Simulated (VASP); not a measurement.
# Si2Ge (P-3m1) in VASP: a series of runs, part 2 of 2

VASP 6.6.1. Earlier steps stand in the parts before.

### 4 Relaxation of cell and atoms, PBE

INCAR

```
ALGO = Normal
EDIFF = 1E-6
EDIFFG = -0.04
ENCUT = 600
GGA = PE
IBRION = 2
ISIF = 3
ISMEAR = 0
LASPH = True
LCHARG = False
LREAL = False
LWAVE = False
NELM = 100
NSW = 90
PREC = Accurate
SIGMA = 0.1
```

KPOINTS

```
k-points
0
Gamma
  6 6 2
```

POSCAR

```
Si2Ge
1.0
    2.8983913400      0.0000000000      0.0000000000
   -1.4491956700      2.5100805300      0.0000000000
    0.0000000000      0.0000000000     13.6563845800
Si Ge
4 2
Direct
    0.3333333300      0.6666666700      0.7500000000
    0.3333333300      0.6666666700      0.4166666700
    0.6666666700      0.3333333300      0.2500000000
    0.6666666700      0.3333333300      0.5833333300
    0.3333333300      0.6666666700      0.0833333300
    0.6666666700      0.3333333300      0.9166666700
```

Potentials or basis: VASP PAW PBE potentials, release 64 (Si, Ge_d).

The run is started by

```
cat potpaw_PBE.64/Si/POTCAR potpaw_PBE.64/Ge_d/POTCAR > POTCAR
mpirun -np 1 vasp_std > vasp.out
```

OUTCAR:

```text
EDIFF = 1E-6
   EDIFFG = -0.04
   ENCUT = 600
   GGA = PE
   IBRION = 2
   ISIF = 3
   ISMEAR = 0
   LASPH = True
   LREAL = False
   NELM = 100
   NSW = 90
   PREC = Accurate

 ion  position               nearest neighbor table
   1  0.333  0.667  0.750-   4 2.83   6 2.83   4 2.83   6 2.83   4 2.83   6 2.83
   2  0.333  0.667  0.417-   4 2.83   4 2.83   4 2.83   3 2.83   3 2.83   3 2.83
   3  0.667  0.333  0.250-   2 2.83   5 2.83   2 2.83   5 2.83   2 2.83   5 2.83
   4  0.667  0.333  0.583-   2 2.83   2 2.83   2 2.83   1 2.83   1 2.83   1 2.83
   5  0.333  0.667  0.083-   6 2.83   6 2.83   6 2.83   3 2.83   3 2.83   3 2.83
   6  0.667  0.333  0.917-   5 2.83   5 2.83   5 2.83   1 2.83   1 2.83   1 2.83

  LATTYP: Found a hexagonal cell.
 ALAT       =     2.8983913400
 C/A-ratio  =     4.7117117663

  Lattice vectors:

 A1 = (   2.8983913400,   0.0000000000,   0.0000000000)
 A2 = (  -1.4491956700,   2.5100805300,   0.0000000000)
 A3 = (   0.0000000000,   0.0000000000,  13.6563845800)

Analysis of symmetry for initial positions (statically):
=====================================================================
 Subroutine PRICEL returns:
 Original cell was already a primitive cell.

 Routine SETGRP: Setting up the symmetry group for a
 hexagonal supercell.

[... 168 lines left out ...]

  FORCE on cell =-STRESS in cart. coord.  units (eV):
  Direction    XX          YY          ZZ          XY          YZ          ZX
  --------------------------------------------------------------------------------------
  -------------------------------------------------------------------------------------
  Total        0.7134783      0.7134783     -2.2942761      0.0000000      0.0000000     -0.0000000
  in kB       11.5056442     11.5056441    -36.9977959      0.0000000      0.0000000     -0.0000000
  external PRESSURE =      -4.6621692 kB  Pullay stress =       0.0000000 kB
[... 101 lines left out ...]
  FREE ENERGIE OF THE ION-ELECTRON SYSTEM (eV)
  ---------------------------------------------------
  free  energy   TOTEN  =       -27.5971027817 eV

  energy  without entropy=      -27.5718495559  energy(sigma->0) =      -27.58447617

[... ionic steps 4 to 21 ...]

--------------------------------------- Ionic step       22  -------------------------------------------

 number of electron      44.0000018 magnetization

------------------------ aborting loop because EDIFF is reached ----------------------------------------
[... 75 lines left out ...]
--------------------------------------- Ionic step       24  -------------------------------------------

 number of electron      44.0000016 magnetization

 Free energy of the ion-electron system (eV)
  ---------------------------------------------------
  ext. energy  EPLUGINS =         0.00000000
  ---------------------------------------------------
  free energy    TOTEN  =       -27.83818981 eV

  energy without entropy =      -27.82896318  energy(sigma->0) =      -27.83357649

 E-fermi :   8.1769     XC(G=0): -10.9978

 val. band max:        8.0992981851   @ k =   0.3333  -0.0000   0.0000
 cond. band min:       8.1961549588   @ k =   0.1667   0.1667   0.0000
 fundamental gap:      0.0968567737
 Fermi energy:         8.1769398910

 k-point     1 :       0.0000    0.0000    0.0000
  band No.  band energies     occupation
      1     -16.4955      2.00000
      2     -16.4944      2.00000
      3     -16.4944      2.00000
      4     -16.4921      2.00000
      5     -16.4921      2.00000
      6     -16.4908      2.00000
[... 428 lines left out ...]
  FREE ENERGIE OF THE ION-ELECTRON SYSTEM (eV)
  ---------------------------------------------------
  free  energy   TOTEN  =       -27.8381898054 eV

  energy  without entropy=      -27.8289631830  energy(sigma->0) =      -27.83357649

 reached required accuracy - stopping structural energy minimisation
```

CONTCAR:

```text
Si2Ge
   1.00000000000000
     3.0347575355495611    0.0000000000000001   -0.0000000000000000
    -1.5173787677747805    2.6281771194863417    0.0000000000000000
     0.0000000000000000   -0.0000000000000000   12.5779584387805716
  Si              Ge
     4     2
Direct
     0.3333333300000021    0.6666666699999979    0.7292379571800631
     0.3333333300000021    0.6666666699999979    0.4260490580854195
     0.6666666699999979    0.3333333300000021    0.2707620428199369
     0.6666666699999979    0.3333333300000021    0.5739509419145807
     0.3333333300000021    0.6666666699999979    0.1076446426882119
     0.6666666699999979    0.3333333300000021    0.8923553573117879

  0.00000000E+00  0.00000000E+00  0.00000000E+00
  0.00000000E+00  0.00000000E+00  0.00000000E+00
  0.00000000E+00  0.00000000E+00  0.00000000E+00
  0.00000000E+00  0.00000000E+00  0.00000000E+00
  0.00000000E+00  0.00000000E+00  0.00000000E+00
  0.00000000E+00  0.00000000E+00  0.00000000E+00
```

It took 19 min on 1 thread of AMD EPYC 7R13 (Zen 3), shared host; peak memory 0.23 GiB.

Results:

```yaml
Free_energy: -27.8382 eV
Relaxed_volume: 16.72 Å³/atom
Relaxed_cell: a = 3.035 Å, b = 3.035 Å, c = 12.578 Å, α = 90.00°, β = 90.00°, γ = 120.00°
Space_group_after_relaxing_to_0.05_Å: P-3m1 (No. 164)
Energy_gained_by_relaxing: 81.1 meV/atom
Ionic_steps: 24
Pressure_after_relaxing: -0.1 GPa
Largest_force_after_relaxing: 0.040 eV/Å
```

Forces in eV/Å, atoms in the order of the input:
```
Si   0.000  0.000 -0.024
Si   0.000  0.000  0.040
Si   0.000  0.000  0.024
Si   0.000  0.000 -0.040
Ge   0.000  0.000  0.036
Ge   0.000  0.000 -0.036
```

Stress tensor (GPa, compression positive):
```
-0.25  0.00  0.00
 0.00 -0.25  0.00
 0.00  0.00  0.11
```

Step by step:
```tsv
step	energy change (eV)	largest force (eV/Å)	pressure (GPa)	volume (Å³)
1	0.0000	0.5478	-0.47	99.35
2	-0.0779	0.5078	0.09	98.64
3	-0.2457	0.6090	1.64	96.29
4	-0.3279	0.4865	-0.40	98.55
5	-0.3732	0.2410	-3.23	102.99
6	-0.3765	0.2563	-2.69	101.98
7	-0.4127	0.2265	-1.60	101.07
8	-0.4173	0.1936	-1.05	100.65
9	-0.4295	0.1943	-0.43	99.62
10	-0.4350	0.1897	0.32	98.42
11	-0.4411	0.1704	0.24	98.45
12	-0.4531	0.2331	0.19	98.55
13	-0.4599	0.2384	0.11	98.76
14	-0.4726	0.2313	0.15	99.40
15	-0.4788	0.0807	-0.08	99.78
16	-0.4796	0.0812	-0.25	99.97
17	-0.4813	0.0859	0.19	99.62
18	-0.4820	0.0855	0.76	99.08
19	-0.4821	0.0875	0.56	99.24
20	-0.4829	0.0822	0.57	99.26
21	-0.4844	0.0518	0.67	99.32
22	-0.4856	0.0430	0.49	99.62
23	-0.4867	0.0433	-0.27	100.52
24	-0.4868	0.0397	-0.13	100.32
```

Final structure:
```
CELL_PARAMETERS angstrom
3.03476 0.00000 0.00000
-1.51738 2.62818 0.00000
0.00000 0.00000 12.57796
ATOMIC_POSITIONS crystal
Si 0.33333 0.66667 0.72924
Si 0.33333 0.66667 0.42605
Si 0.66667 0.33333 0.27076
Si 0.66667 0.33333 0.57395
Ge 0.33333 0.66667 0.10764
Ge 0.66667 0.33333 0.89236
```

Levels at points of the mesh, in eV from the Fermi level:
```
           k point  band 19  band 20  band 21  band 22  band 23  band 24  band 25  band 26
(0.00, 0.00, 0.00)     1.50     4.12     4.12     5.19     5.19     6.00     6.00     6.50
(0.50, 0.00, 0.00)    -4.05    -3.36    -0.90    -0.44     0.49     0.56     1.24     1.64
(0.00, 0.00, 0.50)     4.12     4.12     4.35     5.12     5.12     5.17     6.19     6.19
(0.50, 0.00, 0.50)    -3.57    -2.59    -2.15    -1.06     0.57     1.38     1.51     2.68
```

Caveat: the k points lie up to 0.40 Å⁻¹ apart in the final cell; the bands computed are all filled at some k points, so no gap is given.

### 5 Single point, PBE

This run uses another cell than the first one, of 17.84 Å³/atom, 1.078 times its volume.

INCAR

```
PREC = Accurate ; ENCUT = 520
EDIFF = 1E-6 ; ISMEAR = 0
SIGMA = 0.1 ; LREAL = False
LASPH = True ; NELM = 80
ALGO = Normal ; ISIF = 2
LWAVE = False ; LCHARG = False
GGA = PE ; NBANDS = 31
```

KPOINTS

```
Automatic mesh
0
Gamma
  12 12 4
```

POSCAR

```
Si2Ge
1.0
    3.5673804627      0.0000000000      0.0000000000
   -1.7836902313      3.0894421057      0.0000000000
    0.0000000000      0.0000000000      9.7139173888
Si Ge
4 2
Direct
    0.3333333333      0.6666666667      0.7277520818
    0.3333333333      0.6666666667      0.4140993980
    0.6666666667      0.3333333333      0.2722479182
    0.6666666667      0.3333333333      0.5859006020
    0.3333333333      0.6666666667      0.1010185076
    0.6666666667      0.3333333333      0.8989814924
```

The run is started by

```
cat potpaw_PBE.64/Si/POTCAR potpaw_PBE.64/Ge_d/POTCAR > POTCAR
mpirun -np 1 vasp_std > vasp.out
```

It took 5.6 min on 1 thread of AMD EPYC 7R13 (Zen 3), shared host; peak memory 0.3 GiB.

The run converged. Its results:

| Quantity | Value |
| --- | --- |
| Free energy | -28.4355 eV |
| Pressure | 0.0 GPa |
| Largest force | 0.010 eV/Å |
| Band gap on the k mesh | zero (band 22 reaches 9.59 eV, above the bottom of band 23 at 4.97 eV) |

Forces in eV/Å, atoms in the order of the input:
```
Si   0.000  0.000 -0.010
Si   0.000  0.000 -0.006
Si   0.000  0.000  0.010
Si   0.000  0.000  0.006
Ge   0.000  0.000  0.001
Ge   0.000  0.000 -0.001
```

Levels at points of the mesh, in eV from the Fermi level:
| k point | band 19 | band 20 | band 21 | band 22 | band 23 | band 24 | band 25 | band 26 |
| --- | --- | --- | --- | --- | --- | --- | --- | --- |
| (0.00, 0.00, 0.00) | 0.59 | 0.87 | 0.87 | 2.06 | 2.06 | 2.40 | 3.19 | 3.22 |
| (0.50, 0.00, 0.00) | -2.46 | -2.32 | -1.82 | -1.16 | -0.16 | 0.35 | 1.81 | 2.30 |
| (0.00, 0.00, 0.50) | 0.53 | 0.53 | 2.01 | 2.12 | 3.15 | 3.15 | 3.23 | 3.23 |
| (0.50, 0.00, 0.50) | -2.34 | -1.63 | -0.90 | -0.69 | 0.57 | 1.08 | 1.19 | 1.30 |

### 6 The runs side by side

| task | cell | k mesh | cutoff (eV) | gap on the mesh (eV) | pressure (GPa) | largest force (eV/Å) |
| --- | --- | --- | --- | --- | --- | --- |
| single point | a = 2.898, b = 2.898, c = 13.656 Å, angles 90.0, 90.0, 120.0°, 6 atoms | 6 × 6 × 2 | 520 | none | -0.9 | 0.54 |
| single point | a = 3.032, b = 3.032, c = 12.608 Å, angles 90.0, 90.0, 120.0°, 6 atoms | 6 × 6 × 2 | 520 | none | 0.0 | 0.03 |
| relaxation of cell and atoms | relaxed from a = 2.898, b = 2.898, c = 13.656 Å, angles 90.0, 90.0, 120.0°, 6 atoms | 6 × 6 × 2 | 600 | - | -0.1 | 0.04 |
| single point | a = 3.567, b = 3.567, c = 9.714 Å, angles 90.0, 90.0, 120.0°, 6 atoms | 12 × 12 × 4 | 520 | none | 0.0 | 0.01 |

Alike in all rows: level PBE; potentials or basis VASP PAW PBE potentials, release 64 (Si, Ge_d); no spin polarisation; smearing gaussian 0.1 eV.

Caveats: some runs use coarse meshes; the bands computed are all filled at some k points, so no gap is given (some runs).

Absolute energies hang on the potentials; compare differences alone.

A closer look at the VASP input:

The output of one of the VASP runs behind these results (Si2Ge, PBE, 6×6×2 mesh) holds a warning:

```
Your highest band is occupied at some k-points! Unless you are
performing a calculation for an insulator or semiconductor, without
unoccupied bands, you have included TOO FEW BANDS!! Please increase
the parameter NBANDS in file INCAR to ensure that the highest band
is unoccupied at all k-points. It is always recommended to include
a few unoccupied bands to accelerate the convergence of
molecular-dynamics runs (even for insulators or semiconductors),
since the presence of unoccupied bands improves wavefunction
prediction and helps to suppress 'band-crossings'.
```

With 26 bands the highest one wasn't always empty. A run without an empty band can't tell whether further states should be occupied, and if they should, its results are off.

The run was repeated with this line in the INCAR, all else as before:

```
NBANDS = 37
```

The warning no longer appears.

|  | first run | second run |
| --- | --- | --- |
| energy per atom, σ → 0 (eV) | -4.6389 | -4.6394 |
| relaxed volume per atom (Å³) | 16.72 | 16.73 |
| relaxed length of the first cell vector (Å) | 3.035 | 3.033 |
| relaxed length of the third cell vector (Å) | 12.578 | 12.601 |

Here the values hardly move, which could only be known by checking.

Both runs used VASP 6.6.1, the later one in a build with local bug fixes. The second took 7.7 min on one core of an Intel Xeon 6975P-C, on a shared host.
